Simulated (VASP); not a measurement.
# MgCdO (P4/mmm) in VASP: further runs

Runs on MgCdO. Level: PBE. Tasks: single point, relaxation of cell and atoms.

Everything below comes from runs of VASP 6.6.1. Logs are shortened: lines on timing, memory, paths and dates and some standing lists are left out, and cuts for length are marked.

## (1) The cell of the first run

Symmetry: P4/mmm, No. 123, tetragonal system. The conventional cell has a = 3.167 Å, b = 3.167 Å, c = 4.448 Å, α = 90.00°, β = 90.00°, γ = 90.00°. Mg (site symmetry 4/mmm) has 2 O at 2.22 Å within 2.9 Å. Within 3.0 Å of Cd (site symmetry 4/mmm) lie 4 O at 2.24 Å. O (site symmetry 4/mmm) has 2 Mg at 2.22 Å and 4 Cd at 2.24 Å within 2.9 Å.

## (2) Single point, PBE

INCAR

```
SYSTEM = MgCdO
ALGO     = Normal         ! electronic algorithm
EDIFF    = 1E-6           ! SCF threshold, eV
ENCUT    = 520            ! plane-wave cutoff, eV
GGA      = PE             ! functional
ISIF     = 2              ! what is computed and relaxed
ISMEAR   = 0              ! smearing method
LASPH    = .TRUE.         ! aspherical terms in the spheres
LCHARG   = .FALSE.        ! write CHGCAR
LREAL    = .FALSE.        ! projectors in reciprocal space
LWAVE    = .FALSE.        ! write WAVECAR
NBANDS   = 17             ! bands
NELM     = 60             ! most SCF steps
PREC     = Accurate       ! precision mode
SIGMA    = 0.1            ! smearing width, eV
```

KPOINTS

```
k-points
0
G
  6 6 4
  0 0 0
```

POSCAR

```
MgCdO
1.0
    3.1668507700      0.0000000000      0.0000000000
    0.0000000000      3.1668507700      0.0000000000
    0.0000000000      0.0000000000      4.4484737900
Mg Cd O
1 1 1
Direct
    0.5000000000      0.5000000000      0.5000000000
    0.0000000000      0.0000000000      0.0000000000
    0.5000000000      0.5000000000      0.0000000000
```

Potentials or basis: VASP PAW PBE potentials, release 64 (Mg, Cd, O).

The run is started by

```sh
$ cat potpaw_PBE.64/Mg/POTCAR potpaw_PBE.64/Cd/POTCAR potpaw_PBE.64/O/POTCAR > POTCAR
$ mpirun -np 1 vasp_std > vasp.out
```

OUTCAR:

```text
SYSTEM = MgCdO
   EDIFF = 1E-6
   ENCUT = 520
   GGA = PE
   ISIF = 2
   ISMEAR = 0
   LASPH = .TRUE.
   LREAL = .FALSE.
   NELM = 60
   PREC = Accurate

 ion  position               nearest neighbor table
   1  0.500  0.500  0.500-   3 2.22   3 2.22   2 3.16   2 3.16   2 3.16   2 3.16   2 3.16   2 3.16
                             2 3.16   2 3.16
   2  0.000  0.000  0.000-   3 2.24   3 2.24   3 2.24   3 2.24   1 3.16   1 3.16   1 3.16   1 3.16
                             1 3.16   1 3.16   1 3.16   1 3.16
   3  0.500  0.500  0.000-   1 2.22   1 2.22   2 2.24   2 2.24   2 2.24   2 2.24

  LATTYP: Found a simple tetragonal cell.
 ALAT       =     3.1668507700
 C/A-ratio  =     1.4046995306

  Lattice vectors:

 A1 = (   3.1668507700,   0.0000000000,   0.0000000000)
 A2 = (   0.0000000000,   3.1668507700,   0.0000000000)
 A3 = (   0.0000000000,   0.0000000000,   4.4484737900)

Analysis of symmetry for initial positions (statically):
=====================================================================
 Subroutine PRICEL returns:
 Original cell was already a primitive cell.

 Routine SETGRP: Setting up the symmetry group for a
 simple tetragonal supercell.

 Subroutine GETGRP returns: Found 16 space group operations
 (whereof 16 operations were pure point group operations)
 out of a pool of 16 trial point group operations.

The static configuration has the point symmetry D_4h.

Analysis of symmetry for dynamics (positions and initial velocities):
=====================================================================
 Subroutine PRICEL returns:
 Original cell was already a primitive cell.

 Routine SETGRP: Setting up the symmetry group for a
 simple tetragonal supercell.

 Subroutine GETGRP returns: Found 16 space group operations
 (whereof 16 operations were pure point group operations)
 out of a pool of 16 trial point group operations.

The dynamic configuration has the point symmetry D_4h.

 Subroutine INISYM returns: Found 16 space group operations
 (whereof 16 operations are pure point group operations),
 and found     1 'primitive' translations

----------------------------------------------------------------------------------------

                                     Primitive cell

  volume of cell :      44.6135

  direct lattice vectors                    reciprocal lattice vectors
     3.166850770  0.000000000  0.000000000     0.315771115  0.000000000  0.000000000
[... 89 lines left out ...]
   LREAL  =      F    real-space projection
   EDIFFG = 0.1E-04   stopping-criterion for IOM
   NSW    =      0    number of steps for IOM
   IBRION =     -1    ionic relax: 0-MD 1-quasi-New 2-CG
   NFREE  =      0    steps in history (QN), initial steepest desc. (CG)
   ISIF   =      2    stress and relaxation
   ISYM   =      2    0-nonsym 1-usesym 2-fastsym
   POTIM  = 0.5000    time-step for ionic-motion
   TEBEG  =    0.0;   TEEND  =   0.0 temperature during run
   PSTRESS=    0.0 pullay stress
   NELECT =      20.0000    total number of electrons
   NUPDOWN=      -1.0000    fix difference up-down
   EMIN   =  10.00;   EMAX   =-10.00  energy-range for DOS
   EFERMI =   0.00;   METHOD = LEGACY
   ISMEAR =     0;   SIGMA  =   0.10  broadening in eV -4-tet -1-fermi 0-gaus
   EFERMI_NEDOS =   21; number of points for ismear=-14 and -15
   IALGO  =     38    algorithm
   IMIX   =      4    mixing-type and parameters
     AMIX     =   0.40;   BMIX     =  1.00
     AMIX_MAG =   1.60;   BMIX_MAG =  1.00
  volume/ion in A,a.u.               =      14.87       100.36
  Fermi-wavevector in a.u.,A,eV,Ry     =   1.252938  2.367709 21.359139  1.569852
  Thomas-Fermi vector in A             =   2.386814
   LORBIT       =      0    0 simple, 1 ext, 2 COOP (PROOUT), +10 PAW based schemes
   GGA     = PE    functional components
   LHFCALC =     F    Hartree Fock is set to
   AEXX    =    0.0000 exact exchange contribution
   IVDW    =     0    specifies the selected vdW correction
   LEPSILON=     F    determine dielectric tensor
   LRPA    =     F    only Hartree local field effects (RPA)
 non-spin polarized calculation
 Gauss-broadening in eV      SIGMA  =   0.10
  energy-cutoff  :      520.00
  volume of cell :       44.61
 maximum number of plane-waves:      1224
 NGX is ok and might be reduce to    24
   NGX = 11   NGY = 11   NGZ = 17

 number of electron      20.0000004 magnetization

 Free energy of the ion-electron system (eV)
  ---------------------------------------------------
  ext. energy  EPLUGINS =         0.00000000
  ---------------------------------------------------
  free energy    TOTEN  =        -9.16054203 eV

  energy without entropy =       -9.15548290  energy(sigma->0) =       -9.15801247

 E-fermi :   4.1740     XC(G=0): -10.6124

 val. band max:        4.1221441486   @ k =   0.5000   0.1667   0.0000
 cond. band min:       4.1810729594   @ k =   0.5000   0.3333   0.0000
 fundamental gap:      0.0589288107
 Fermi energy:         4.1740380822

 k-point     1 :       0.0000    0.0000    0.0000
  band No.  band energies     occupation
      1     -15.6829      2.00000
      2      -5.2749      2.00000
      3      -4.8510      2.00000
      4      -4.5232      2.00000
      5      -4.5232      2.00000
      6      -4.3588      2.00000
[... 457 lines left out ...]
      4      -5.4436      2.00000
      5      -4.4897      2.00000
      6      -4.3839      2.00000
[... 9 lines left out ...]
     16      15.6928      0.00000
     17      16.3360      0.00000

 [... further k-points ...]

------------------------ aborting loop because EDIFF is reached ----------------------------------------

  FORCE on cell =-STRESS in cart. coord.  units (eV):
  Direction    XX          YY          ZZ          XY          YZ          ZX
  --------------------------------------------------------------------------------------
  -------------------------------------------------------------------------------------
  Total        5.9548474      5.9548474     -1.2929654      0.0000000      0.0000000      0.0000000
  in kB      213.8528202    213.8528202    -46.4334833      0.0000000      0.0000000      0.0000000
  external PRESSURE =     127.0907190 kB  Pullay stress =       0.0000000 kB

 VOLUME and BASIS-vectors are now :
 -----------------------------------------------------------------------------
  energy-cutoff  :      520.00
  volume of cell :       44.61
      direct lattice vectors                 reciprocal lattice vectors
     3.166850770  0.000000000  0.000000000     0.315771115  0.000000000  0.000000000
     0.000000000  3.166850770  0.000000000     0.000000000  0.315771115  0.000000000
     0.000000000  0.000000000  4.448473790     0.000000000  0.000000000  0.224796199

 POSITION                                       TOTAL-FORCE (eV/Angst)
 -----------------------------------------------------------------------------------
      1.58343      1.58343      2.22424         0.000000      0.000000      0.000000
      0.00000      0.00000      0.00000         0.000000      0.000000      0.000000
      1.58343      1.58343      0.00000         0.000000      0.000000      0.000000
 -----------------------------------------------------------------------------------
    total drift:                                0.000000     -0.000000     -0.000000

  FREE ENERGIE OF THE ION-ELECTRON SYSTEM (eV)
  ---------------------------------------------------
  free  energy   TOTEN  =        -9.1605420344 eV

  energy  without entropy=       -9.1554828991  energy(sigma->0) =       -9.15801247
```

stdout:

```text
POSCAR found type information on POSCAR MgCdO
 POSCAR found :  3 types and       3 ions
 scaLAPACK will be used
 LDA part: xc-table for (Slater+PW92), standard interpolation
 POSCAR, INCAR and KPOINTS ok, starting setup
 FFT: planning ... GRIDC
 FFT: planning ... GRID_SOFT
 FFT: planning ... GRID
 WAVECAR not read
 entering main loop
```

It took 14 s on 1 thread of Intel Xeon Platinum 8259CL at 2.50GHz (Skylake/Cascade Lake), shared host; peak memory 0.16 GiB.

Results:

| Property | Result |
| --- | --- |
| Free energy | -9.1605 eV |
| Pressure | 12.7 GPa |
| Band gap on the k mesh | zero (band 10 reaches 5.58 eV, above the bottom of band 11 at 2.45 eV) |

Levels at points of the mesh, in eV from the Fermi level:
```
           k point  band 7  band 8  band 9  band 10  band 11  band 12  band 13  band 14
(0.00, 0.00, 0.00)   -5.88   -4.91   -4.41    -4.41     3.04     3.44     7.34     8.79
(0.50, 0.00, 0.00)   -6.56   -4.31   -2.02    -0.90     0.26     2.47     7.19     7.59
(0.50, 0.50, 0.00)   -6.38   -6.38   -4.69    -0.34     2.30     2.30     5.16     6.65
(0.00, 0.00, 0.50)   -7.41   -4.40   -4.40    -2.00    -1.73     7.57     9.15     9.15
(0.50, 0.00, 0.50)   -6.13   -4.75   -2.25    -2.02     1.65     3.10     3.69    11.05
(0.50, 0.50, 0.50)   -6.26   -6.26   -5.04     1.40     1.48     2.14     2.14     6.85
```

[end of part 1 of 3]

The «fundamental gap» in VASP's log is the distance between the sampled levels on either side of the Fermi energy, which even a metal has on a finite mesh.
